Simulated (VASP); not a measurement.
Input of a VASP 6.6.1 run:

INCAR

```
PREC = Normal
ENCUT = 520
EDIFF = 1E-5
ISMEAR = 0
SIGMA = 0.15
LREAL = Auto
LASPH = T
NELM = 80
ALGO = Fast
ISIF = 2
LWAVE = F
LCHARG = F
GGA = PE
```

KPOINTS

```
Automatic mesh
0
Gamma
  5 5 5
```

POSCAR

```
CoSi
1.0
    4.4299500000      0.0000000000      0.0000000000
    0.0000000000      4.4299500000      0.0000000000
    0.0000000000      0.0000000000      4.4299500000
Co Si
4 4
Direct
    0.1450510000      0.1450510000      0.1450510000
    0.6450510000      0.3549490000      0.8549490000
    0.8549490000      0.6450510000      0.3549490000
    0.3549490000      0.8549490000      0.6450510000
    0.8432420000      0.8432420000      0.8432420000
    0.3432420000      0.6567580000      0.1567580000
    0.1567580000      0.3432420000      0.6567580000
    0.6567580000      0.1567580000      0.3432420000
```

Potentials or basis: VASP PAW PBE potentials, release 64 (Co, Si).

The run is started by

```console
$ cat potpaw_PBE.64/Co/POTCAR potpaw_PBE.64/Si/POTCAR > POTCAR
$ mpirun -np 1 vasp_std > vasp.out
```

(1) What does it give for the largest force?

(2) What does it give for the pressure?

Results:

(1) 0.015 eV/Å.

(2) 0.0 GPa.

Run time: the PBE single point behind this (8 atoms in its input) needed 13 s (wall time) on one MPI rank of Intel Xeon 6975P-C (Granite Rapids). The host was shared with other jobs.

Refining the calculation:

The output of the VASP run above holds a warning:

```
You have a (more or less) 'small supercell' and for smaller cells
it is recommended to use the reciprocal-space projection scheme!
The real-space optimization is not efficient for small cells and it
is also less accurate ...
Therefore, set LREAL=.FALSE. in the INCAR file.
```

LREAL = Auto evaluates the projectors on a real-space grid. That approximation is meant to save time in large cells, and LREAL = .FALSE. avoids its error.

The run was repeated with this line in the INCAR, and nothing else changed:

```
LREAL = .FALSE.
```

The warning no longer appears.

|  | first run | second run |
| --- | --- | --- |
| largest force on an atom (eV/Å) | 0.015 | 0.004 |

Here the changes are small in absolute terms, which could only be known by checking.

Both runs used VASP 6.6.1, the later one in a build with local bug fixes. The second took 21 s on one core of an Intel Xeon Platinum 8375C, on a shared host.
